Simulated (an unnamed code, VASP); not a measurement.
# TiPd (Pd-Ti stack, (100) layers) in two plane-wave programs, part 2 of 2

One calculation is typed for both programs; each brings its own data sets. How far apart do they land? The cell is taken from a series of runs on this material, whose earlier steps may have relaxed, scaled, displaced or heated it; both programs get it as it stands. Other levels of theory on this material are compared in a session of their own.

VASP 6.6.1 and the unnamed code.

So far: Set-up; the unnamed code: zone-centre phonons, LDA.

### Step 3. VASP: zone-centre phonons, LDA

Level of this step: LDA; plane waves and PAW (Pd, Ti_sv) (VASP).

The same cell, functional (in two slightly different forms), mesh and smearing now go to VASP, with its own data sets.

Lines of VASP's logs that name or quote its potential files are left out.

INCAR

```
SYSTEM = TiPd
PREC = Accurate
ENCUT = 500
EDIFF = 1E-08
NELM = 120
ISMEAR = 1
SIGMA = 0.2
LREAL = .FALSE.
ALGO = Normal
GGA = CA
NBANDS = 17
LASPH = .TRUE.
LORBIT = 11
LWAVE = .FALSE.
LCHARG = .FALSE.
ISIF = 2
LDIPOL = .TRUE.
IDIPOL = 3
DIPOL = 0.5 0.5 0.234
LVHAR = .TRUE.
IBRION = 8
GGA_COMPAT = .FALSE.
NELMDL = -8
KPAR = 2
```

POSCAR

```
TiPd
1.0
    2.6316569374      0.0000000000      0.0000000000
    0.0000000000      2.6316569374      0.0000000000
    0.0000000000      0.0000000000     27.9332573082
Pd Ti
1 1
Direct
    0.0000000000      0.0000000000      0.1999681324
    0.5000000000      0.5000000000      0.2678122577
```

KPOINTS

```
Automatic mesh
0
Gamma
6 6 1
0 0 0
```

Potentials, in the order of the species: Pd and Ti_sv (LDA family, release 64).

On the command line:

```
> mpirun -np 2 vasp_std
```

Numbers of over 12 decimals in the logs are rounded to 6 here.

The program printed:

```text
[banner, memory and clock lines left out]
running    2 mpi-ranks, on    1 nodes
 distrk:  each k-point on    1 cores,    2 groups
 distr:  one band on    1 cores,    1 groups

 POSCAR found type information on POSCAR PdTi
 POSCAR found :  2 types and       2 ions
 LDA part: xc-table for (Slater(with rela. corr.)+CA(PZ))
 , standard interpolation
 POSCAR, INCAR and KPOINTS ok, starting setup
 FFT: planning ... GRIDC
 FFT: planning ... GRID_SOFT
 FFT: planning ... GRID
 WAVECAR not read
 entering main loop
       N       E                     dE             d eps       ncg     rms          rms(c)
DAV:   1     0.137790780491E+03    0.13779E+03   -0.10638E+04   420   0.101E+03
DAV:   2    -0.114820395607E+01   -0.13894E+03   -0.13564E+03   450   0.254E+02
DAV:   3    -0.150299122040E+02   -0.13882E+02   -0.13779E+02   617   0.703E+01
DAV:   4    -0.155348336607E+02   -0.50492E+00   -0.50216E+00   393   0.131E+01
DAV:   5    -0.155572633628E+02   -0.22430E-01   -0.22382E-01   506   0.234E+00
DAV:   6    -0.155574003060E+02   -0.13694E-03   -0.13694E-03   403   0.212E-01
DAV:   7    -0.155574051782E+02   -0.48722E-05   -0.48721E-05   532   0.345E-02
DAV:   8    -0.155574052105E+02   -0.32311E-07   -0.32148E-07   395   0.303E-03    0.110E+01
DAV:   9    -0.143034200897E+02    0.12540E+01   -0.64677E+00   397   0.235E+01    0.528E+00
DAV:  10    -0.153763354727E+02   -0.10729E+01   -0.15612E+01   414   0.276E+01    0.742E+00
DAV:  11    -0.139395709635E+02    0.14368E+01   -0.73359E+00   419   0.150E+01    0.127E+00
DAV:  12    -0.139174677677E+02    0.22103E-01   -0.23135E-01   397   0.378E+00    0.735E-01
DAV:  13    -0.139196437675E+02   -0.21760E-02   -0.52576E-02   413   0.133E+00    0.657E-01
DAV:  14    -0.139112411095E+02    0.84027E-02   -0.37332E-02   405   0.139E+00    0.186E-01
[...]
DAV:  24    -0.139119996208E+02   -0.16665E-04   -0.11906E-06   379   0.373E-03    0.692E-04
DAV:  25    -0.139120096284E+02   -0.10008E-04   -0.59449E-07   362   0.162E-03    0.387E-04
DAV:  26    -0.139120119602E+02   -0.23318E-05   -0.78542E-08   348   0.997E-04    0.137E-04
DAV:  27    -0.139120130642E+02   -0.11040E-05   -0.31075E-08   304   0.399E-04    0.840E-05
DAV:  28    -0.139120132691E+02   -0.20495E-06   -0.46994E-09   294   0.232E-04    0.398E-05
DAV:  29    -0.139120133416E+02   -0.72434E-07   -0.91468E-10   265   0.938E-05    0.201E-05
DAV:  30    -0.139120133666E+02   -0.25057E-07   -0.58360E-10   260   0.608E-05    0.732E-06
DAV:  31    -0.139120133692E+02   -0.25952E-08    0.16837E-11   201   0.274E-05
   1 F= -.13912013E+02 E0= -.13912183E+02  d E =0.507515E-03
 Linear response reoptimize wavefunctions to high precision
DAV:   1    -0.139120133697E+02   -0.44838E-09    0.23902E-12   261   0.192E-05
DAV:   2    -0.139120133697E+02   -0.20009E-10    0.62094E-11   182   0.751E-06
 Linear response DOF=           4
 Linear response progress:
  Degree of freedom:   1/  4
       N       E                     dE             d eps       ncg     rms          rms(c)
RMM:   1    -0.241196538900E+00   -0.24120E+00   -0.22609E-01  1096   0.289E+00
RMM:   2    -0.241881541922E+00   -0.68500E-03   -0.20200E-02  1042   0.733E-01    0.103E-01
RMM:   3    -0.241710931485E+00    0.17061E-03   -0.83471E-04  1063   0.162E-01    0.632E-02
RMM:   4    -0.241656008618E+00    0.54923E-04   -0.46128E-04  1026   0.108E-01    0.135E-02
RMM:   5    -0.241646743204E+00    0.92654E-05   -0.49877E-05  1104   0.342E-02    0.913E-03
RMM:   6    -0.241626344996E+00    0.20398E-04   -0.14854E-05  1112   0.175E-02    0.761E-03
RMM:   7    -0.241600011190E+00    0.26334E-04   -0.45625E-06  1038   0.127E-02    0.116E-03
RMM:   8    -0.241598996179E+00    0.10150E-05   -0.81116E-07  1194   0.454E-03    0.562E-04
RMM:   9    -0.241599226580E+00   -0.23040E-06   -0.21278E-07  1179   0.198E-03    0.186E-04
RMM:  10    -0.241599246286E+00   -0.19706E-07    0.22143E-07  1281   0.912E-04    0.102E-04
RMM:  11    -0.241599057392E+00    0.18889E-06   -0.67394E-08  1277   0.374E-04    0.375E-05
RMM:  12    -0.241598955810E+00    0.10158E-06   -0.12417E-08  1266   0.159E-04    0.105E-05
RMM:  13    -0.241598956197E+00   -0.38727E-09   -0.41886E-08  1301   0.699E-05    0.461E-06
 first order change of Fermi-energy  -0.17550E-02
 force on displaced ion       1 direction 1 :  -1.666   0.000  -0.002
 Linear response progress:
  Degree of freedom:   2/  4
       N       E                     dE             d eps       ncg     rms          rms(c)
RMM:   1    -0.327193676465E+00   -0.32719E+00   -0.28523E-01   637   0.604E+00
RMM:   2    -0.325882886853E+00    0.13108E-02   -0.25783E-02   637   0.103E+00    0.640E-01
RMM:   3    -0.380493910705E+00   -0.54611E-01   -0.14179E-01   695   0.191E+00    0.171E+00
RMM:   4    -0.290927636109E+00    0.89566E-01   -0.58622E-02   617   0.166E+00    0.181E-01
RMM:   5    -0.290178185693E+00    0.74945E-03   -0.39198E-03   606   0.361E-01    0.759E-02
RMM:   6    -0.290554333593E+00   -0.37615E-03   -0.61928E-04   672   0.125E-01    0.503E-02
RMM:   7    -0.291000724888E+00   -0.44639E-03   -0.20996E-04   622   0.984E-02    0.124E-02
RMM:   8    -0.291099620655E+00   -0.98896E-04   -0.51582E-05   688   0.341E-02    0.814E-03
RMM:   9    -0.291297358825E+00   -0.19774E-03   -0.21667E-05   650   0.209E-02    0.305E-03
RMM:  10    -0.291356057569E+00   -0.58699E-04   -0.84366E-06   687   0.109E-02    0.224E-03
RMM:  11    -0.291432343680E+00   -0.76286E-04   -0.14533E-05   672   0.864E-03    0.107E-03
RMM:  12    -0.291431414925E+00    0.92876E-06   -0.66760E-06   725   0.411E-03    0.666E-04
RMM:  13    -0.291436620053E+00   -0.52051E-05   -0.23185E-06   703   0.296E-03    0.418E-04
RMM:  14    -0.291430724166E+00    0.58959E-05   -0.33103E-06   722   0.199E-03    0.222E-04
[...]
RMM:  18    -0.291423010696E+00   -0.50735E-06   -0.39128E-07   741   0.199E-04    0.172E-05
RMM:  19    -0.291423064540E+00   -0.53845E-07   -0.28376E-08   749   0.109E-04    0.182E-05
RMM:  20    -0.291423752548E+00   -0.68801E-06   -0.73691E-08   713   0.745E-05    0.119E-05
RMM:  21    -0.291424162227E+00   -0.40968E-06   -0.19578E-08   716   0.444E-05    0.118E-05
RMM:  22    -0.291424767102E+00   -0.60487E-06   -0.10032E-08   731   0.291E-05    0.389E-06
RMM:  23    -0.291424958400E+00   -0.19130E-06    0.52795E-09   737   0.163E-05    0.208E-06
RMM:  24    -0.291425017275E+00   -0.58874E-07   -0.20122E-09   754   0.102E-05    0.665E-07
RMM:  25    -0.291425021181E+00   -0.39063E-08   -0.14505E-10   726   0.493E-06    0.598E-07
 first order change of Fermi-energy   0.27912E+01
 force on displaced ion       1 direction 3 :   0.000   0.000  18.369
 Linear response progress:
  Degree of freedom:   3/  4
       N       E                     dE             d eps       ncg     rms          rms(c)
RMM:   1    -0.459491986258E+00   -0.45949E+00    0.46051E+01   568   0.142E+02
RMM:   2    -0.439535625206E+00    0.19956E-01   -0.27692E-01   911   0.398E+00    0.259E-01
RMM:   3    -0.438098952810E+00    0.14367E-02   -0.20722E-02   971   0.905E-01    0.118E-01
RMM:   4    -0.438729528134E+00   -0.63058E-03   -0.88328E-03  1096   0.415E-01    0.172E-02
RMM:   5    -0.439502715086E+00   -0.77319E-03   -0.12346E-03  1170   0.151E-01    0.115E-02
RMM:   6    -0.439947139733E+00   -0.44442E-03   -0.20531E-04  1156   0.551E-02    0.822E-03
RMM:   7    -0.440056681238E+00   -0.10954E-03   -0.26244E-05  1125   0.230E-02    0.552E-03
RMM:   8    -0.440391768906E+00   -0.33509E-03   -0.49112E-06  1015   0.165E-02    0.374E-03
RMM:   9    -0.440281393380E+00    0.11038E-03   -0.15872E-06  1031   0.749E-03    0.402E-04
RMM:  10    -0.440272673158E+00    0.87202E-05    0.10314E-07  1226   0.320E-03    0.444E-04
RMM:  11    -0.440281393925E+00   -0.87208E-05   -0.20154E-08  1196   0.114E-03    0.176E-04
RMM:  12    -0.440287367836E+00   -0.59739E-05   -0.13207E-08  1160   0.609E-04    0.189E-05
RMM:  13    -0.440287924887E+00   -0.55705E-06    0.25102E-09  1305   0.275E-04    0.991E-06
RMM:  14    -0.440288153312E+00   -0.22842E-06   -0.18369E-08  1267   0.130E-04    0.358E-06
RMM:  15    -0.440288155413E+00   -0.21010E-08   -0.25745E-08  1345   0.576E-05    0.245E-06
 first order change of Fermi-energy  -0.10942E-02
 force on displaced ion       2 direction 1 :  -1.633   0.000  -0.004
 Linear response progress:
  Degree of freedom:   4/  4
       N       E                     dE             d eps       ncg     rms          rms(c)
RMM:   1    -0.892537504093E+00   -0.89254E+00    0.21851E+01   364   0.129E+02
RMM:   2    -0.947792543709E+00   -0.55255E-01   -0.20900E-01   574   0.373E+00    0.980E-01
RMM:   3    -0.105310404325E+01   -0.10531E+00   -0.29165E-01   577   0.330E+00    0.246E+00
RMM:   4    -0.879918494732E+00    0.17319E+00   -0.10443E-01   578   0.258E+00    0.219E-01
RMM:   5    -0.880684133707E+00   -0.76564E-03   -0.15269E-02   639   0.739E-01    0.826E-02
RMM:   6    -0.882499205805E+00   -0.18151E-02   -0.36445E-03   689   0.276E-01    0.535E-02
RMM:   7    -0.883879460173E+00   -0.13803E-02   -0.39690E-04   640   0.111E-01    0.217E-02
RMM:   8    -0.885141753349E+00   -0.12623E-02   -0.10194E-04   650   0.568E-02    0.846E-03
RMM:   9    -0.885412967206E+00   -0.27121E-03   -0.36513E-05   690   0.272E-02    0.520E-03
RMM:  10    -0.885619795534E+00   -0.20683E-03   -0.19022E-05   681   0.153E-02    0.275E-03
RMM:  11    -0.885695224055E+00   -0.75429E-04   -0.18796E-05   663   0.118E-02    0.149E-03
RMM:  12    -0.885699903218E+00   -0.46792E-05   -0.49361E-06   704   0.617E-03    0.712E-04
RMM:  13    -0.885704104349E+00   -0.42011E-05   -0.27010E-06   705   0.383E-03    0.488E-04
RMM:  14    -0.885683403585E+00    0.20701E-04   -0.78547E-07   691   0.257E-03    0.460E-04
[...]
RMM:  20    -0.885663473269E+00   -0.22211E-05   -0.66397E-09   688   0.242E-04    0.165E-05
RMM:  21    -0.885665531649E+00   -0.20584E-05    0.44845E-08   733   0.179E-04    0.105E-05
RMM:  22    -0.885666507284E+00   -0.97563E-06    0.26865E-09   745   0.131E-04    0.565E-06
RMM:  23    -0.885666966719E+00   -0.45943E-06   -0.93968E-09   743   0.104E-04    0.478E-06
RMM:  24    -0.885667245495E+00   -0.27878E-06   -0.16253E-08   695   0.852E-05    0.176E-06
RMM:  25    -0.885667256423E+00   -0.10928E-07   -0.11550E-08   718   0.670E-05    0.116E-06
RMM:  26    -0.885667282573E+00   -0.26150E-07   -0.15621E-08   699   0.541E-05    0.465E-07
RMM:  27    -0.885667282064E+00    0.50868E-09   -0.11981E-08   689   0.437E-05    0.556E-07
 first order change of Fermi-energy   0.32819E+01
 force on displaced ion       2 direction 3 :  -0.000  -0.000 -39.310
 Linear response finished
```

Hardware: 2 MPI ranks of Intel Xeon Platinum 8488C (Sapphire Rapids), shared host.

From OUTCAR (step 3):

```text
ion  position               nearest neighbor table
   1  0.000  0.000  0.200-   2 2.66   2 2.66   2 2.66   2 2.66
   2  0.500  0.500  0.268-   1 2.66   1 2.66   1 2.66   1 2.66

  LATTYP: Found a simple tetragonal cell.
 ALAT       =     2.6316569374
 C/A-ratio  =    10.6143232088

 Subroutine GETGRP returns: Found  8 space group operations
 (whereof  8 operations were pure point group operations)

The static configuration has the point symmetry C_4v.

 Found     10 irreducible k-points:

   k-points           NKPTS =     10   k-points in BZ     NKDIM =     10   number of bands    NBANDS=     17

   dimension x,y,z NGX =    20 NGY =   20 NGZ =  210
   dimension x,y,z NGXF=    40 NGYF=   40 NGZF=  420

   ENCUT  =  500.0 eV  36.75 Ry    6.06 a.u.   4.80  4.80 50.93*2*pi/ulx,y,z

   NELECT =      22.0000    total number of electrons

 k-points in reciprocal lattice and weights: Automatic mesh
   0.00000000  0.00000000  0.00000000       0.028
   0.16666667  0.00000000  0.00000000       0.111
   0.33333333  0.00000000  0.00000000       0.111
   0.50000000  0.00000000  0.00000000       0.056
   0.16666667  0.16666667  0.00000000       0.111
   0.33333333  0.16666667  0.00000000       0.222
   0.50000000  0.16666667  0.00000000       0.111
   0.33333333  0.33333333  0.00000000       0.111
   0.50000000  0.33333333  0.00000000       0.111
   0.50000000  0.50000000  0.00000000       0.028

 dipolmoment           0.000000      0.000000     -0.012811 electrons x Angstroem

 average (electrostatic) potential at core
       1 -83.2044       2 -83.1252

  Total       -0.0699825     -0.0699825     -0.1597293      0.0000000      0.0000000      0.0000000
  in kB       -0.5795886     -0.5795886     -1.3228639      0.0000000      0.0000000      0.0000000
  external PRESSURE =      -0.8273470 kB  Pullay stress =       0.0000000 kB

  energy-cutoff  :      500.00
  volume of cell :      193.46
      direct lattice vectors                 reciprocal lattice vectors
     2.631656937  0.000000000  0.000000000     0.379988739  0.000000000  0.000000000
     0.000000000  2.631656937  0.000000000     0.000000000  0.379988739  0.000000000
     0.000000000  0.000000000 27.933257308     0.000000000  0.000000000  0.035799620

 POSITION                                       TOTAL-FORCE (eV/Angst)
 -----------------------------------------------------------------------------------
      0.00000      0.00000      5.58576         0.000000      0.000000      0.076466
      1.31583      1.31583      7.48087        -0.000000     -0.000000     -0.076466
 -----------------------------------------------------------------------------------
    total drift:                               -0.000000      0.000000      0.000059

 Eigenvectors and eigenvalues of the dynamical matrix
 ----------------------------------------------------

   1 f  =   14.346999 THz    90.144850 2PiTHz  478.564359 cm-1    59.334392 meV
             X         Y         Z           dx          dy          dz
      0.000000  0.000000  5.585761     0.000000    0.000000   -0.143050
      1.315828  1.315828  7.480869    -0.000000    0.000000    0.989715

   2 f  =    3.487385 THz    21.911886 2PiTHz  116.326640 cm-1    14.422659 meV
             X         Y         Z           dx          dy          dz
      0.000000  0.000000  5.585761     0.560924   -0.000000   -0.000000
      1.315828  1.315828  7.480869    -0.827868    0.000000   -0.000000

   3 f  =    3.487385 THz    21.911886 2PiTHz  116.326640 cm-1    14.422659 meV
             X         Y         Z           dx          dy          dz
      0.000000  0.000000  5.585761    -0.000000   -0.560924   -0.000000
      1.315828  1.315828  7.480869     0.000000    0.827868   -0.000000

   4 f/i=    0.016292 THz     0.102366 2PiTHz    0.543446 cm-1     0.067379 meV
             X         Y         Z           dx          dy          dz
      0.000000  0.000000  5.585761    -0.822674    0.092589   -0.000000
      1.315828  1.315828  7.480869    -0.557404    0.062734   -0.000000

   5 f/i=    0.016292 THz     0.102366 2PiTHz    0.543446 cm-1     0.067379 meV
             X         Y         Z           dx          dy          dz
      0.000000  0.000000  5.585761     0.092589    0.822674   -0.000000
      1.315828  1.315828  7.480869     0.062734    0.557404   -0.000000

   6 f/i=    6.882436 THz    43.243624 2PiTHz  229.573369 cm-1    28.463457 meV
             X         Y         Z           dx          dy          dz
      0.000000  0.000000  5.585761     0.000000    0.000000    0.989715
      1.315828  1.315828  7.480869     0.000000    0.000000    0.143050

 ELASTIC MODULI CONTR FROM IONIC RELAXATION (kBar)
 Direction    XX          YY          ZZ          XY          YZ          ZX
 --------------------------------------------------------------------------------
 XX        -118.7748   -118.7748   -130.9807      0.0000      0.0000     -0.0000
 YY        -118.7748   -118.7748   -130.9807      0.0000      0.0000     -0.0000
 ZZ        -130.9807   -130.9807   -144.4410      0.0000      0.0000     -0.0000
 XY           0.0000      0.0000      0.0000      0.0000      0.0000      0.0000
 YZ           0.0000      0.0000      0.0000      0.0000    -42.4636     -0.0000
 ZX          -0.0000     -0.0000     -0.0000      0.0000     -0.0000    -49.2642
 --------------------------------------------------------------------------------

 vacuum level on the upper side and lower side of the slab         2.150         2.485
```

Energies printed during the response cycles are not total energies of the cell.

### Step 4. Differences

Known differences besides the potentials themselves: the two LDA forms differ slightly; the unnamed code cuts the interaction across the vacuum, VASP repeats the sheet with a dipole correction (LDIPOL); VASP's run holds the zone centre alone; the data sets hold 30 valence electrons in the unnamed code (on its PAW soft_1 files) and 22 in VASP; the cutoff is 420 eV in the unnamed code and 500 eV in VASP; VASP's log shows a relativistic correction to its local exchange, the unnamed code's none. Total energies have different zeros and are not compared.

Both answers:

```csv
quantity,unnamed code,VASP,difference
frequency 1 of the sorted lists (cm⁻¹),0.0,-229.6,+229.6
```

That frequency is where the two lists differ most. Here are all the zone-centre modes by rising frequency (cm⁻¹; imaginary ones negative). Three are rigid translations and should lie at zero:

```csv
program,modes
unnamed code,"0.0, 0.0, 0.0, 116.2, 116.2, 253.6"
VASP,"-229.6, -0.5, -0.5, 116.3, 116.3, 478.6"
```

Not compared: the zone-centre modes one by one (VASP has an acoustic mode far from zero). Where the cell holds vacuum, a pressure given here is an average over it and none of the material.

### Step 5. Summary of results

| Item | Value |
| --- | --- |
| difference in frequency 1 of the sorted lists (zone-centre phonons, LDA) | 230 cm⁻¹ |

**Reading.** The difference in frequency 1 of the sorted lists is 230 cm⁻¹ (zone-centre phonons, LDA). The data sets hold unlike numbers of valence electrons (30 in the unnamed code and 22 in VASP), so part of the differences may come from the potentials. What causes the difference of the zone-centre phonons, LDA pair stays open here. 7 further pairs of this series are not shown here. Such differences can come from data sets, numerical settings and the points named under the comparisons, not from the functional's error against experiment.

### A fault in the set-up: the dipole correction in a response run

The input of VASP's phonon run in step 3 combines linear response (IBRION = 8) with the dipole correction (LDIPOL). VASP doesn't warn of that, but in this version the combination can spoil the modes that move atoms along the normal. The modes show it: a free slab can be moved in any direction at no cost, so three of them must be zero, yet only two lie within 10 cm⁻¹ of zero.

The rerun leaves the dipole correction out. Changes to INCAR:

```diff
-LDIPOL = .TRUE.
-IDIPOL = 3
-DIPOL = 0.5 0.5 0.234
-LVHAR = .TRUE.
```

Before and after:

| run | LDIPOL |
| --- | --- |
| first run | on |
| rerun | off |
| finite displacements | on |

The modes in cm⁻¹, with imaginary ones negative and each column sorted, so that a row need not be the same vibration throughout:

| no. | first run | rerun | finite displacements | unnamed code, unchanged |
| --- | --- | --- | --- | --- |
| 1 | -229.6 | -0.6 | -0.3 | 0.0 |
| 2 | -0.5 | -0.6 | -0.3 | 0.0 |
| 3 | -0.5 | -0.2 | -0.1 | 0.0 |
| 4 | 116.3 | 116.3 | 116.6 | 116.2 |
| 5 | 116.3 | 116.3 | 116.6 | 116.2 |
| 6 | 478.6 | 254.3 | 254.3 | 253.6 |

Finite displacements (IBRION = 6) are an independent check, and do work with the dipole correction. Row by row, the rerun and that check differ by at most 0.3 cm⁻¹. The first run was on 2 MPI ranks of Intel Xeon Platinum 8488C (Sapphire Rapids), shared host. The new runs used another build of VASP 6.6.1, on 2 MPI ranks of AMD EPYC (Zen 4) in a virtual machine, shared host.

Row by row, the first run and the rerun differ most at no. 1 (-229.6 against -0.6 cm⁻¹) and no. 6 (478.6 against 254.3 cm⁻¹). Row by row, the rerun and the unnamed code differ by at most 0.7 cm⁻¹. These values supersede the first ones. Other numbers and conclusions above still rest on the first settings, and may be off too.

[Lines on the potential files, build, host, timing and source positions are cut from VASP's logs without a mark.]

[Logs are printed without paths, hosts, clocks, repeated set-up lines and the standing remarks that a program may print on its own settings, such as how far it seeks lower states.]

[Hosts, paths, dates, database ids (printed as entryN), source tags and the programs' standing remarks are cut or masked in the printed files.]

[VASP runs that did not converge can be left out without a line of their own.]
